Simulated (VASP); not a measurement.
Crystal: Si3As.

```
Si As
1.0
     0.00000    3.14084    3.14084
     3.14084    0.00000    3.14084
     3.14084    3.14084    0.00000
Si As
3 1
Direct
  0.25000 0.25000 0.25000
  0.50000 0.50000 0.50000
  0.75000 0.75000 0.75000
  0.00000 0.00000 0.00000
```

The cell was generated, and may not be a known phase.

| Quantity | Value |
| --- | --- |
| Program | VASP 6.6.1 |
| Task | relaxation of cell and atoms |
| Functional | PBE |
| Potentials or basis | VASP PAW PBE potentials, release 64 (Si, As) |
| Cutoff | 600 eV |
| k mesh | 6 × 6 × 6 |
| Occupations | gaussian, width 0.1 eV |
| Spin | no spin polarisation |

At the start: pressure 3.6 GPa; volume 15.49 Å³/atom.

Problem. Where does the relaxation end?

Solution. Over 3 steps the energy falls by 6.3 meV/atom and the volume is 16.07 Å³/atom (+3.7 %); space group Fm-3m (No. 225, to 0.1 Å) before and after.

The path:
| step | energy change (eV) | largest force (eV/Å) | pressure (GPa) | volume (Å³) |
| --- | --- | --- | --- | --- |
| 1 | 0.0000 | 0.0000 | 3.61 | 61.97 |
| 2 | -0.0221 | 0.0000 | -1.17 | 65.15 |
| 3 | -0.0253 | 0.0000 | 0.01 | 64.29 |

Final structure:
```
Si As
1.0
     0.00000    3.17951    3.17951
     3.17951    0.00000    3.17951
     3.17951    3.17951    0.00000
Si As
3 1
Direct
  0.25000 0.25000 0.25000
  0.50000 0.50000 0.50000
  0.75000 0.75000 0.75000
  0.00000 0.00000 0.00000
```

Caveat: the highest band isn't always empty, so the run may have too few bands.

Timing: a run of the PBE cell relaxation behind this (4 atoms in its input) took 20 s on one MPI rank of AMD EPYC 9R45 (Zen 5). Launch command: `mpirun -np 1 vasp_std > vasp.out`. The host was shared with other jobs.

Follow-up:

The output of the VASP run above holds a warning:

```
Your highest band is occupied at some k-points! Unless you are
performing a calculation for an insulator or semiconductor, without
unoccupied bands, you have included TOO FEW BANDS!! Please increase
the parameter NBANDS in file INCAR to ensure that the highest band
is unoccupied at all k-points. It is always recommended to include
a few unoccupied bands to accelerate the convergence of
molecular-dynamics runs (even for insulators or semiconductors),
since the presence of unoccupied bands improves wavefunction
prediction and helps to suppress 'band-crossings'.
```

With 12 bands the highest one wasn't always empty. A run without an empty band can't tell whether further states should be occupied, and if they should, its results are off.

So the calculation was run again with this line in the INCAR, and nothing else changed:

```
NBANDS = 18
```

The warning no longer appears.

|  | first run | second run |
| --- | --- | --- |
| relaxed volume per atom (Å³) | 16.07 | 16.11 |

Here the values hardly move, which could only be known by checking.

Both runs used VASP 6.6.1, the later one in a build with local bug fixes. The second took 33 s on one core of an Intel Xeon 6975P-C, on a shared host.
